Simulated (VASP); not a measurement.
# Eu3Ag (Pm-3m) in VASP: single point with LDA

Aim: the single point of Eu3Ag with LDA.

All numbers are computed with VASP 6.6.1; they aren't measurements. Logs are shortened: lines on timing, memory, paths and dates and some standing lists are left out, and cuts for length are marked.

**1. The cell of the first run**

The structure is cubic, space group Pm-3m (No. 221). The conventional cell has a = 5.104 Å, b = 5.104 Å, c = 5.104 Å, α = 90.00°, β = 90.00°, γ = 90.00°. Within 4.7 Å of Eu (site symmetry 4/mmm) lie 8 Eu at 3.61 Å and 4 Ag at 3.61 Å. Ag (site symmetry m-3m) has 12 Eu at 3.61 Å within 4.7 Å.

**2. Single point, LDA, collinear spin, ferromagnetic start**

The input, INCAR:

```
ALGO = Normal
EDIFF = 1E-6
ENCUT = 630
GGA = CA
GGA_COMPAT = F
ISIF = 2
ISMEAR = 0
ISPIN = 2
LASPH = T
LCHARG = F
LMAXMIX = 6
LORBIT = 11
LREAL = F
LWAVE = F
MAGMOM = 4.9 4.9 4.9 0
NBANDS = 47
NELM = 200
PREC = Accurate
SIGMA = 0.05
```

The input, KPOINTS:

```
k-points
0
Gamma
  5 5 5
```

The input, POSCAR:

```
Eu3Ag
1.0
    5.1037380000      0.0000000000      0.0000000000
    0.0000000000      5.1037380000      0.0000000000
    0.0000000000      0.0000000000      5.1037380000
Eu Ag
3 1
Direct
    0.0000000000      0.5000000000      0.5000000000
    0.5000000000      0.0000000000      0.5000000000
    0.5000000000      0.5000000000      0.0000000000
    0.0000000000      0.0000000000      0.0000000000
```

Potentials or basis: VASP PAW PBE potentials, release 64 (Eu, Ag_sv_GW).

Run with:

```
$ cat potpaw_PBE.64/Eu/POTCAR potpaw_PBE.64/Ag_sv_GW/POTCAR > POTCAR
$ mpirun -np 1 vasp_std > vasp.out
```

OUTCAR:

```text
EDIFF = 1E-6
   ENCUT = 630
   GGA = CA
   ISIF = 2
   ISMEAR = 0
   ISPIN = 2
   LASPH = T
   LORBIT = 11
   LREAL = F
   NELM = 200
   PREC = Accurate

 ion  position               nearest neighbor table
   1  0.000  0.500  0.500-
   2  0.500  0.000  0.500-
   3  0.500  0.500  0.000-
   4  0.000  0.000  0.000-

  LATTYP: Found a simple cubic cell.
 ALAT       =     5.1037380000

  Lattice vectors:

 A1 = (   5.1037380000,   0.0000000000,   0.0000000000)
 A2 = (   0.0000000000,   5.1037380000,   0.0000000000)
 A3 = (   0.0000000000,   0.0000000000,   5.1037380000)

Analysis of symmetry for initial positions (statically):
=====================================================================
 Subroutine PRICEL returns:
 Original cell was already a primitive cell.

 Routine SETGRP: Setting up the symmetry group for a
 simple cubic supercell.

 Subroutine GETGRP returns: Found 48 space group operations
 (whereof 48 operations were pure point group operations)
 out of a pool of 48 trial point group operations.

The static configuration has the point symmetry O_h .

Analysis of symmetry for dynamics (positions and initial velocities):
=====================================================================
 Subroutine PRICEL returns:
 Original cell was already a primitive cell.

 Routine SETGRP: Setting up the symmetry group for a
 simple cubic supercell.

 Subroutine GETGRP returns: Found 48 space group operations
 (whereof 48 operations were pure point group operations)
 out of a pool of 48 trial point group operations.

The dynamic configuration has the point symmetry O_h .

Analysis of structural, dynamic, and magnetic symmetry:
=====================================================================
 Subroutine PRICEL returns:
 Original cell was already a primitive cell.

 Routine SETGRP: Setting up the symmetry group for a
 simple cubic supercell.

 Subroutine GETGRP returns: Found 48 space group operations
 (whereof 48 operations were pure point group operations)
 out of a pool of 48 trial point group operations.

The overall configuration has the point symmetry O_h .

 Subroutine INISYM returns: Found 48 space group operations
 (whereof 48 operations are pure point group operations),
 and found     1 'primitive' translations

[... 108 lines left out ...]
   GGA     = CA    functional components
   LHFCALC =     F    Hartree Fock is set to
   AEXX    =    0.0000 exact exchange contribution
   IVDW    =     0    specifies the selected vdW correction
   LEPSILON=     F    determine dielectric tensor
   LRPA    =     F    only Hartree local field effects (RPA)
 spin polarized calculation
 Gauss-broadening in eV      SIGMA  =   0.05
  energy-cutoff  :      630.00
  volume of cell :      132.94
 maximum number of plane-waves:      4801
 NGX is ok and might be reduce to    42
   NGX = 21   NGY = 21   NGZ = 21

 number of electron      70.0000035 magnetization      22.2081926

 Free energy of the ion-electron system (eV)
  ---------------------------------------------------
  ext. energy  EPLUGINS =         0.00000000
  ---------------------------------------------------
  free energy    TOTEN  =       -36.01109118 eV

  energy without entropy =      -36.00742659  energy(sigma->0) =      -36.00925888

 E-fermi :   2.6863     XC(G=0):  -9.9279

 val. band max:        2.6068471765   @ k =   0.2000   0.2000   0.0000
 cond. band min:       2.6883511101   @ k =   0.2000   0.0000   0.0000
 fundamental gap:      0.0815039336
 Fermi energy:         2.6863235365

 spin component 1

 k-point     1 :       0.0000    0.0000    0.0000
  band No.  band energies     occupation
      1     -88.6907      1.00000
      2     -52.4133      1.00000
      3     -52.4133      1.00000
      4     -52.4133      1.00000
      5     -38.6480      1.00000
      6     -38.5557      1.00000
[... 489 lines left out ...]
     46       2.4012      1.00000
     47       3.2322      0.00000
 Fermi energy:         2.6863235365

 spin component 2

 k-point     1 :       0.0000    0.0000    0.0000
  band No.  band energies     occupation
      1     -88.6813      1.00000
      2     -52.4038      1.00000
      3     -52.4038      1.00000
      4     -52.4038      1.00000
      5     -35.8010      1.00000
      6     -35.6878      1.00000
[... 489 lines left out ...]
     46       6.7797      0.00000
     47       6.8316      0.00000

------------------------ aborting loop because EDIFF is reached ----------------------------------------

  FORCE on cell =-STRESS in cart. coord.  units (eV):
  Direction    XX          YY          ZZ          XY          YZ          ZX
  --------------------------------------------------------------------------------------
  -------------------------------------------------------------------------------------
  Total       -3.4078168     -3.4078168     -3.4078168     -0.0000000     -0.0000000      0.0000000
  in kB      -41.0697171    -41.0697171    -41.0697171     -0.0000000     -0.0000000      0.0000000
  external PRESSURE =     -41.0697171 kB  Pullay stress =       0.0000000 kB

 VOLUME and BASIS-vectors are now :
 -----------------------------------------------------------------------------
  energy-cutoff  :      630.00
  volume of cell :      132.94
      direct lattice vectors                 reciprocal lattice vectors
     5.103738000  0.000000000  0.000000000     0.195934823  0.000000000  0.000000000
     0.000000000  5.103738000  0.000000000     0.000000000  0.195934823  0.000000000
     0.000000000  0.000000000  5.103738000     0.000000000  0.000000000  0.195934823

 POSITION                                       TOTAL-FORCE (eV/Angst)
 -----------------------------------------------------------------------------------
      0.00000      2.55187      2.55187         0.000000      0.000000      0.000000
      2.55187      0.00000      2.55187         0.000000      0.000000      0.000000
      2.55187      2.55187      0.00000         0.000000      0.000000      0.000000
      0.00000      0.00000      0.00000         0.000000      0.000000      0.000000
 -----------------------------------------------------------------------------------
    total drift:                                0.000000     -0.000000     -0.000000

  FREE ENERGIE OF THE ION-ELECTRON SYSTEM (eV)
  ---------------------------------------------------
  free  energy   TOTEN  =       -36.0110911824 eV

  energy  without entropy=      -36.0074265863  energy(sigma->0) =      -36.00925888

 total charge

# of ion       s       p       d       f       tot
--------------------------------------------------
    1        2.080   5.649   0.357   6.620  14.706
    2        2.080   5.649   0.357   6.620  14.706
    3        2.080   5.649   0.357   6.620  14.706
    4        2.229   6.026   8.409   0.000  16.665
--------------------------------------------------
tot          8.468  22.974   9.481  19.861  60.784

 magnetization (x)

# of ion       s       p       d       f       tot
--------------------------------------------------
    1        0.007  -0.067   0.181   6.614   6.735
    2        0.007  -0.067   0.181   6.614   6.735
    3        0.007  -0.067   0.181   6.614   6.735
    4       -0.009   0.018   0.006   0.000   0.014
--------------------------------------------------
tot          0.012  -0.184   0.549  19.842  20.218
```

OSZICAR:

```text
N       E                     dE             d eps       ncg     rms          rms(c)
DAV:   1     0.951559023042E+03    0.95156E+03   -0.26155E+04  2643   0.731E+03
DAV:   2     0.244011099645E+03   -0.70755E+03   -0.64808E+03  2917   0.113E+03
DAV:   3     0.186927786812E+02   -0.22532E+03   -0.21692E+03  2795   0.389E+02
[... 43 lines left out ...]
DAV:  47    -0.360110842730E+02   -0.23640E-05   -0.26050E-05  1838   0.223E-02    0.322E-02
DAV:  48    -0.360110862655E+02   -0.19925E-05   -0.21877E-05  1902   0.178E-02    0.252E-02
DAV:  49    -0.360110877398E+02   -0.14742E-05   -0.15170E-05  1822   0.192E-02    0.156E-02
DAV:  50    -0.360110891220E+02   -0.13822E-05   -0.13863E-05  1694   0.161E-02    0.603E-03
DAV:  51    -0.360110902572E+02   -0.11352E-05   -0.11451E-05  1646   0.136E-02    0.160E-02
DAV:  52    -0.360110911824E+02   -0.92525E-06   -0.93182E-06  1623   0.140E-02
   1 F= -.36011091E+02 E0= -.36009259E+02  d E =-.366460E-02  mag=    22.2083
```

stdout:

```text
POSCAR found type information on POSCAR EuAg
 POSCAR found :  2 types and       4 ions
 scaLAPACK will be used
 -----------------------------------------------------------------------------
[... 29 lines left out ...]
|     a few unoccupied bands to accelerate the convergence of                 |
|     molecular-dynamics runs (even for insulators or semiconductors),        |
|     since the presence of unoccupied bands improves wavefunction            |
|     prediction and helps to suppress 'band-crossings'.                      |
|                                                                             |
 -----------------------------------------------------------------------------
```

Run time: 13 min. Hardware: 1 thread of Intel Xeon Platinum 8259CL at 2.50GHz (Skylake/Cascade Lake), shared host; peak memory 0.34 GiB.

What came out:

| Property | Result |
| --- | --- |
| Free energy | -36.0111 eV |
| Pressure | -4.1 GPa |
| Net moment | 22.21 μB per cell |
| Site moments | Eu +6.74; Ag +0.01 μB |
| Valence electrons inside the program's atomic spheres | Eu 14.71; Ag 16.66 |

Caveat: the highest band isn't always empty, so the run may have too few bands; the cell stands under tension; the PAW data sets were made with another functional, which shifts forces and pressure a little; spin-orbit coupling is left out, which moves the levels of the heavy elements; semilocal functionals describe open f shells poorly, which spoils levels, moments and volumes.

Refining the calculation:

There is a warning in the output of the VASP run above:

```
Your highest band is occupied at some k-points! Unless you are
performing a calculation for an insulator or semiconductor, without
unoccupied bands, you have included TOO FEW BANDS!! Please increase
the parameter NBANDS in file INCAR to ensure that the highest band
is unoccupied at all k-points. It is always recommended to include
a few unoccupied bands to accelerate the convergence of
molecular-dynamics runs (even for insulators or semiconductors),
since the presence of unoccupied bands improves wavefunction
prediction and helps to suppress 'band-crossings'.
```

With 47 bands the highest one wasn't always empty. A run without an empty band can't tell whether further states should be occupied, and if they should, its results are off.

The run was repeated with this line in the INCAR, and nothing else changed:

```
NBANDS = 66
```

The warning no longer appears.

|  | first run | second run |
| --- | --- | --- |
| energy per atom, σ → 0 (eV) | -9.0023 | -9.0029 |
| pressure (GPa) | -4.11 | -4.12 |
| size of the cell's net moment (μB) | 22.21 | 22.24 |

Here the values hardly move, which could only be known by checking.

Both runs used VASP 6.6.1, the later one in a build with local bug fixes. The second took 5.7 min on one core of an Intel Xeon 6975P-C, on a shared host.
